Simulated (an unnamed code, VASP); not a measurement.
# Cross-check of WAu (W-Au-Au-W stack, (111) layers) between VASP and the unnamed code, part 3 of 3

One calculation is typed for both programs; each brings its own data sets. How far apart do they land? The cell is taken from a series of runs on this material, whose earlier steps may have relaxed, scaled, displaced or heated it; both programs get it as it stands.

VASP 6.6.1 and the unnamed code.

So far: Starting point; VASP: zone-centre phonons, PBEsol.

### Step 3. The unnamed code: zone-centre phonons, PBEsol

Level of this step: the unnamed code beside VASP: Kohn-Sham DFT, plane waves, PBEsol (unnamed code).

The unnamed code runs on its PAW soft_1 files.

The same cell, functional, mesh and smearing now go to the unnamed code, which takes its cutoff from its data sets.

Input file input.yaml:

```yaml
crystal:
  lattice:
    - [2.7524791643, 0.0, 0.0]
    - [-1.3762395822, 2.3837168797, 0.0]
    - [0.0, 0.0, 37.9335366104]
  atoms:
    - { symbol: W, position: [0.0, 0.0, 0.1429683814] }
    - { symbol: Au, position: [0.3333333333, 0.6666666667, 0.2047804911] }
    - { symbol: Au, position: [0.6666666667, 0.3333333333, 0.2714938459] }
    - { symbol: W, position: [0.0, 0.0, 0.3333059556] }
  periodic: [true, true, false]
kpoints:
  mp_grid: { grid: [6, 6, 1] }
hamiltonian:
  xc: pbesol
  pseudopotentials: { kind: paw, paw: { folder: soft_1 }, xc_functional: pbe }
scf:
  occupations: { method: methfessel_paxton, width: 0.2 }
output:
  eigenvalues: true
phonons:
  method: dfpt
  qmesh: [2, 2, 1]
  temperatures: { t_max: 1000, t_step: 50 }
  qpath:
    path:
      - [0.0, 0.0, 0.0]
      - [0.5, 0.0, 0.0]
      - [0.33333333, 0.33333333, 0.0]
      - [0.0, 0.0, 0.0]
    npoints: 10
```

Launch:

```sh
$ dft run input.yaml --threads 4 --pin off --max-ram 12288MiB --backend cpu --events-out ev --progress --plain --runs-dir out
```

Numbers of over 12 decimals in the logs are rounded to 6 here.

Log:

```text
Warning: crystal.symmetry: narrowed to the stabiliser of the run's FFT grids — unitary ops 12 → 6. A phonons.method: dfpt run fills in the rows of the dynamical matrix that it does not solve by its symmetry operations, which is exact only for operations that map its FFT grids onto themselves: filled in by any other, the frequencies could depend on the order in which like atoms are typed, or, by more than the grids' own error, on where the crystal sits among the grids' points. Excluded: 6 operations. The run can therefore solve more perturbations, solve them on more k-points, or both, and cost more. [rest of the remark cut]
Engine: dft, aarch64-unknown-linux-gnu
Pseudopotentials: kind: paw
Pseudopotential: W, paw, valence charge 14, recommended cutoff 420 eV (normal), soft_1/W.paw
Pseudopotential: Au, paw, valence charge 19, recommended cutoff 420 eV (normal), soft_1/Au.paw
Functional definition: PBEsol
  exchange = pbesol_x
  correlation = pbesol_c
Crystal: 4 atoms, lattice volume = 248.887 Å³
Basis set: ecut = 420 eV, 4861 PW (Γ), exchange–correlation on 40×40×512 points (8 copies of the dense FFT grid, shifted against one another)
Bands: 40, of which v1, the nominal top of the filled ones, is band 33 counted from 1 (32 counted from 0)
Symmetry: 12 space group operations
k-points: 7 of 36 (irreducible under 6 space group operations, time reversal used)
Non-local potential: W, projectors of the file, l = 0: 3, l = 1: 2, l = 2: 2, l = 3: 1
Non-local potential: Au, projectors of the file, l = 0: 3, l = 1: 2, l = 2: 2, l = 3: 1
PAW form: soft (Blöchl's): semilocal exchange-correlation on the pseudo side does not see the compensation charge
PAW frozen core: W, regenerated for the run's functional, and the local potential with it (the file was generated under x = pbe(κ = 0.804, μ = 0.219515), c = pbe(β = 0.066725))
PAW frozen core: Au, regenerated for the run's functional, and the local potential with it (the file was generated under x = pbe(κ = 0.804, μ = 0.219515), c = pbe(β = 0.066725))
PAW one-centre angular grid: W, 590 points (default); XC on 64 Gauss nodes
PAW one-centre angular grid: Au, 590 points (default); XC on 64 Gauss nodes
Initial density: superposition of atomic densities (neutral atoms: chi_scale 0, normalization atom)
Initial wavefunctions: pseudopotential atomic-orbital guess
Functional: x = pbesol(κ = 0.804, μ = 0.123457), c = pbesol(β = 0.046)
SCF iter   1: F=—  HF=-46534.012481 eV  |F-HF|=—  |Δ(HF+E_count)|=         —  Δρ=8.58e-2  dr2=1.01e2  ethr=3.10e-3  ⟨swp⟩=13.7  Hψ=2053  notcnv=0
preconditioner: auto → LDOS  [metal: Δε(μ)=0.050 eV  Ē_g=5.763 eV  σ=0.200 eV  W_gap=0.21  n_scr=26 (ndim 8)  ℏωp=13.7 eV  f_vac=0.690  D(μ)=5.11/eV (n_scr^D=22)  β→1.0]
SCF iter   2: F=—  HF=-46530.364269 eV  |F-HF|=—  |Δ(HF+E_count)|=    3.65e0  S|Δr|=    0.00e0  Δρ=5.13e-2  dr2=6.51e0  ethr=3.10e-3  ⟨swp⟩=4.4  Hψ=853  notcnv=0  defer=7
SCF iter   3: F=—  HF=-46529.877615 eV  |F-HF|=—  |Δ(HF+E_count)|=   4.87e-1  S|Δr|=    0.00e0  Δρ=1.85e-2  dr2=1.76e1  ethr=3.10e-3  ⟨swp⟩=5.9  Hψ=898  notcnv=0  defer=4  recentre
SCF iter   4: F=—  HF=-46528.584273 eV  |F-HF|=—  |Δ(HF+E_count)|=    1.29e0  S|Δr|=    0.00e0  Δρ=8.91e-3  dr2=6.74e-1  ethr=3.10e-3  ⟨swp⟩=4.4  Hψ=675  notcnv=0  defer=5
SCF iter   5: F=—  HF=-46528.544816 eV  |F-HF|=—  |Δ(HF+E_count)|=   3.95e-2  S|Δr|=    0.00e0  Δρ=3.01e-3  dr2=6.67e-2  ethr=1.02e-3  ⟨swp⟩=1.9  Hψ=390  notcnv=0  defer=5
SCF iter   6: F=—  HF=-46528.552961 eV  |F-HF|=—  |Δ(HF+E_count)|=   8.14e-3  S|Δr|=    0.00e0  Δρ=2.41e-3  dr2=4.39e-2  ethr=1.01e-4  ⟨swp⟩=3.0  Hψ=574  notcnv=0  defer=5
SCF iter   7: F=—  HF=-46528.549797 eV  |F-HF|=—  |Δ(HF+E_count)|=   3.16e-3  S|Δr|=    0.00e0  Δρ=1.20e-3  dr2=1.08e-2  ethr=6.66e-5  ⟨swp⟩=1.1  Hψ=288  notcnv=0  defer=5
SCF iter   8: F=—  HF=-46528.549665 eV  |F-HF|=—  |Δ(HF+E_count)|=   1.32e-4  S|Δr|=    0.00e0  Δρ=2.27e-4  dr2=7.86e-4  ethr=1.64e-5  ⟨swp⟩=3.0  Hψ=547  notcnv=0  defer=5
SCF iter   9: F=—  HF=-46528.549653 eV  |F-HF|=—  |Δ(HF+E_count)|=   1.25e-5  S|Δr|=    0.00e0  Δρ=1.22e-4  dr2=1.56e-4  ethr=1.19e-6  ⟨swp⟩=3.6  Hψ=566  notcnv=0  defer=5
SCF iter  10: F=—  HF=-46528.549649 eV  |F-HF|=—  |Δ(HF+E_count)|=   3.61e-6  S|Δr|=    0.00e0  Δρ=7.11e-5  dr2=2.29e-5  ethr=2.37e-7  ⟨swp⟩=3.3  Hψ=497  notcnv=0  defer=5
SCF iter  11: F=—  HF=-46528.549617 eV  |F-HF|=—  |Δ(HF+E_count)|=   3.27e-5  S|Δr|=    0.00e0  Δρ=3.84e-5  dr2=5.39e-6  ethr=3.46e-8  ⟨swp⟩=3.4  Hψ=546  notcnv=0  defer=5
SCF iter  12: F=—  HF=-46528.549883 eV  |F-HF|=—  |Δ(HF+E_count)|=   2.66e-4  S|Δr|=    0.00e0  Δρ=9.84e-6  dr2=3.73e-7  ethr=8.17e-9  ⟨swp⟩=3.3  Hψ=572  notcnv=0  defer=6
SCF iter  13: F=—  HF=-46528.549883 eV  |F-HF|=—  |Δ(HF+E_count)|=  5.97e-10  S|Δr|=    0.00e0  Δρ=3.75e-6  dr2=4.91e-8  ethr=5.65e-10  ⟨swp⟩=3.4  Hψ=647  notcnv=0  defer=6
SCF iter  14: F=—  HF=-46528.549883 eV  |F-HF|=—  |Δ(HF+E_count)|=   1.06e-8  S|Δr|=    0.00e0  Δρ=8.08e-7  dr2=2.24e-9  ethr=7.43e-11  ⟨swp⟩=4.0  Hψ=634  notcnv=0  defer=6
SCF iter  15: F=—  HF=-46528.549883 eV  |F-HF|=—  |Δ(HF+E_count)|=  5.09e-10  S|Δr|=    0.00e0  Δρ=4.50e-7  dr2=6.58e-10  ethr=3.40e-12  ⟨swp⟩=3.7  Hψ=701  notcnv=0  defer=6
SCF iter  16: F=—  HF=-46528.549883 eV  |F-HF|=—  |Δ(HF+E_count)|=  7.86e-10  S|Δr|=    0.00e0  Δρ=5.66e-8  dr2=1.18e-11  ethr=1.00e-12  ⟨swp⟩=3.3  Hψ=591  notcnv=0  defer=6
SCF iter  17: F=-46528.549883 eV  HF=-46528.549883 eV  |F-HF|=1.89e-10  |Δ(HF+E_count)|=  2.18e-10  S|Δr|=    0.00e0  Δρ=2.96e-8  dr2=1.64e-12  ethr=1.00e-12  ⟨swp⟩=20.4  Hψ=2266  notcnv=0
SCF 1 converged in 17 iterations: F = -46528.549883 eV  dr2 = 1.64e-12
  greatest PAW one-centre occupation: 1.000 electrons in one spin orbital (limit 2), on the Au atom at site 2 (counted from 0), in its partial waves of l = 0
phonons: the bands overlap, so this run is a metal and interpolates without the dipole-dipole term. If the crystal is really an insulator or semiconductor, its LO-TO splitting is missing
NSCF: frozen V_eff on 7 k-points
NSCF: frozen V_eff on 13 k-points
DFPT response loops at q = (0, 0, 0) (fractional): preconditioner auto → none (partly filled bands, converged f_vac=0.691); β = 0.50; Broyden in place of MSR1
NSCF: frozen V_eff on 26 k-points
DFPT response loops at q = (0, -0.5, 0) (fractional): mixed as the last ones told, above
SCF converged after 17 iterations
Stability not checked: this state was not tested for a lower state beside it, because cold or Methfessel-Paxton smearing, or corrected tetrahedra, fill the levels in a way that the test cannot read (fill_not_monotonic; see scf.lower_state_search)
Free energy (F): -46528.549883 eV
Harris-Foulkes:  -46528.549883 eV  (|F-HF|=1.89e-10)
Internal energy: -46528.550197 eV  (E = F + TS)
E sigma→0 (E₀):  -46528.549961 eV
Entropy (-TS):   0.000315 eV (0.079 meV/atom)
Fermi energy:    -5.902846 eV
--- Per-component energies (eV) ---
  E_band       = -2391.274549
  E_kinetic    = 1995.934825
  E_local      = -395727.026591  (includes V_loc(G=0)·N_el)
  E_nonlocal   = 157.065017
  E_hartree    = 196643.431543
  E_xc         = -957.761451
  E_vxc        = -981.505674  (∫ρ·V_xc dr)
  E_paw        = -36081.542910  (= ΣΔE_a)
  E_vpaw       = -1122.608795  (= ΣTr[D̂ρ^β])
  E_aug_tail   = 0.003409  (compensation charges beyond the density's cutoff)
  E_ewald      = 187440.283191
  E_core_change = 1.062769  (= ΣΔE_core)
  E_smearing   = 0.000315  (= −TS)
  E_closure    = 0.000000  (closes the sum)
  Σ components = -46528.549883   (vs F -46528.549883, Δ=0.00e0)
--- Band table (eV; the first three rows and the last of 7) ---
  k-point 0: bands = [... 29 lower, -8.9011, -8.1430, -6.4491, -6.1195, -6.1195, -6.1058, -6.1058, -5.9717, ... 3 higher]
  k-point 1: bands = [... 29 lower, -8.9406, -7.1268, -6.8876, -6.6618, -6.4935, -6.2199, -5.0635, -5.0473, ... 3 higher]
  k-point 2: bands = [... 29 lower, -8.5087, -7.4404, -6.8583, -5.8501, -5.2442, -4.6266, -3.6163, -3.5362, ... 3 higher]
  k-point 6: bands = [... 29 lower, -6.9583, -6.7982, -6.7982, -6.4536, -6.4536, -4.5366, -4.2183, -1.7681, ... 3 higher]
--- Phonons (Γ-DFPT): 8 representative perturbations + reference (Σ response iterations 43) ---
  ASR residual: 3.049e-4 → 0.000e0 eV/Å²; symmetrization residual: 1.410e-4 eV/Å²
  The last average, over the group as it would stand without the narrowing to the FFT grids, took up to 1.636e-4 eV/Å² of the zone centre's force constants
  ASR residual per site (eV/Å²): 1.48e-4 2.08e-4 3.05e-4 1.79e-4
  Γ frequencies (cm⁻¹): 0.00 0.00 0.00 20.19 20.19 60.81 66.44 66.44 71.68 71.68 132.98 149.35
--- Phonons (arbitrary-q DFPT): 2 irreducible q on the 2×2×1 mesh ---
  q = [0.0000, 0.0000, 0.0000] (star 1, of the zone-centre solve; hermiticity 3.08e-5, symmetrization 2.95e-11, taken by the last average 1.79e-5): -0.00 0.00 0.00 20.19 20.19 60.81 66.44 66.44 71.68 71.68 132.98 149.35
  q = [0.0000, -0.5000, 0.0000] (star 3, 12 solved perturbations on 13 of 36 k-point pairs; hermiticity 6.47e-6, symmetrization 1.25e-6, taken by the last average 5.90e-6): -57.26 37.02 66.35 76.79 94.50 101.56 120.32 123.72 137.71 143.25 197.41 198.35
  sum rule: each row above includes the acoustic sum rule's correction from the zone centre's row sums; it moved no ω² by more than (0.65 cm⁻¹)²
  mesh force constants: q→R imaginary residual 1.01e-17; ASR residual 3.049e-4 → 0.000e0 eV/Å²; symmetrization residual 1.421e-14 eV/Å²
  interpolated dispersion: 31 rows × 12 modes
  density of states and harmonic sums: on the 26×26×1 q-mesh, interpolated from the force constants of a 2×2×1 supercell (no non-analytic term)
  largest difference from the sums on the solved wave vectors: F 1.54e-1 eV, S 2.29e-4 and C_V 7.59e-5 eV/K
  zero-point energy: 0.074456 eV/cell   skipped modes (ω ≤ 0): 44, of them read as no rigid motion or as one in doubt: 41 (6.169e-1 modes/cell left out, lowest -57.26 cm⁻¹)   left out of the sums: 5.18e-2 of the cell's modes: C_V's classical limit lies that fraction below 3 k_B per atom; for a crystal, a wire or a layer, F and S can be off by more, and a phonons.interpolated_qmesh denser along its periods is the remedy for the sampling
```

It took 1.7 min on 4 threads of Arm Neoverse V1, shared host; peak memory 1.1 GiB.

### Step 4. Differences

Known differences besides the potentials themselves: the unnamed code cuts the interaction across the vacuum, VASP repeats the sheet with a dipole correction (LDIPOL); VASP's run holds the zone centre alone; the data sets hold 66 valence electrons in the unnamed code (on its PAW soft_1 files) and 34 in VASP; the cutoff is 420 eV in the unnamed code and 600 eV in VASP; the unnamed code makes its cores anew for this functional, VASP keeps those of its PBE data sets. Total energies have different zeros and are not compared.

Compared:

```
                              quantity  unnamed  VASP  difference
frequency 1 of the sorted lists (cm⁻¹)     0.0  -60.1       +60.1
```

That frequency is where the two lists differ most. Here are all the zone-centre modes by rising frequency (cm⁻¹; imaginary ones negative). Three are rigid translations and should lie at zero:

```
program                                                                    modes
 unnamed   0.0, 0.0, 0.0, 20.2, 20.2, 60.8, 66.4, 66.4, 71.7, 71.7, 133.0, 149.3
   VASP  -60.1, 0.0, 0.0, 20.0, 20.0, 60.5, 65.7, 65.7, 71.4, 71.4, 148.5, 161.4
```

Not compared: the zone-centre modes one by one (VASP has an acoustic mode far from zero). Where the cell holds vacuum, a pressure given here is an average over it and none of the material.

### Step 5. Results

* difference in frequency 1 of the sorted lists (zone-centre phonons, PBEsol): 60 cm⁻¹

What this shows: The difference in frequency 1 of the sorted lists is 60 cm⁻¹ (zone-centre phonons, PBEsol). The data sets hold unlike numbers of valence electrons (66 in the unnamed code and 34 in VASP), so part of the differences may come from the potentials. What causes the difference of the zone-centre phonons, PBEsol pair stays open here. Such differences can come from data sets, numerical settings and the points named under the comparisons, not from the functional's error against experiment.

### Going back: the dipole correction in a response run

The run discussed here is from an earlier part, so its input isn't shown above.

The input of VASP's phonon run of WAu at PBEsol combines linear response (IBRION = 8) with the dipole correction (LDIPOL). VASP doesn't warn of that, but in this version the combination can spoil the modes that move atoms along the normal. The modes show it: a free slab can be moved in any direction at no cost, so three of them must be zero, yet only two lie within 10 cm⁻¹ of zero.

The rerun leaves the dipole correction out. Changes to INCAR:

```diff
-LDIPOL = .TRUE.
-IDIPOL = 3
-DIPOL = 0.5 0.5 0.238
-LVHAR = .TRUE.
```

VASP rounds the bands to 24 for these ranks. Before and after:

| run | LDIPOL |
| --- | --- |
| first run | on |
| rerun | off |
| finite displacements | on |

The modes in cm⁻¹, with imaginary ones negative and each column sorted, so that a row need not be the same vibration throughout:

| no. | first run | rerun | finite displacements | unnamed code, unchanged |
| --- | --- | --- | --- | --- |
| 1 | -60.1 | 0.0 | 0.0 | 0.0 |
| 2 | 0.0 | 0.0 | 0.0 | 0.0 |
| 3 | 0.0 | 0.0 | 0.0 | 0.0 |
| 4 | 20.0 | 20.0 | 20.0 | 20.2 |
| 5 | 20.0 | 20.0 | 20.0 | 20.2 |
| 6 | 60.5 | 60.5 | 60.5 | 60.8 |
| 7 | 65.7 | 65.7 | 66.0 | 66.4 |
| 8 | 65.7 | 65.7 | 66.0 | 66.4 |
| 9 | 71.4 | 71.4 | 71.3 | 71.7 |
| 10 | 71.4 | 71.4 | 71.3 | 71.7 |
| 11 | 148.5 | 131.9 | 132.0 | 133.0 |
| 12 | 161.4 | 148.5 | 148.5 | 149.3 |

Finite displacements (IBRION = 6) are an independent check, and do work with the dipole correction. Row by row, the rerun and that check differ by at most 0.4 cm⁻¹. The first run was on 2 MPI ranks of Intel Xeon Platinum 8488C (Sapphire Rapids), shared host. The new runs used another build of VASP 6.6.1, on 4 MPI ranks of AMD EPYC (Zen 4) in a virtual machine, shared host.

Row by row, the first run and the rerun differ most at no. 1 (-60.1 against 0.0 cm⁻¹), no. 11 (148.5 against 131.9 cm⁻¹) and no. 12 (161.4 against 148.5 cm⁻¹). Row by row, the rerun and the unnamed code differ by at most 1.1 cm⁻¹. The new values replace the first ones. The other numbers above are still those of the first settings.

[Lines on the potential files, build, host, timing and source positions are cut from VASP's logs without a mark.]

[Logs are printed without paths, hosts, clocks, repeated set-up lines and the standing remarks that a program may print on its own settings, such as how far it seeks lower states.]

[Hosts, paths, dates, database ids (printed as entryN), source tags and the programs' standing remarks are cut or masked in the printed files.]

[VASP runs that did not converge can be left out without a line of their own.]
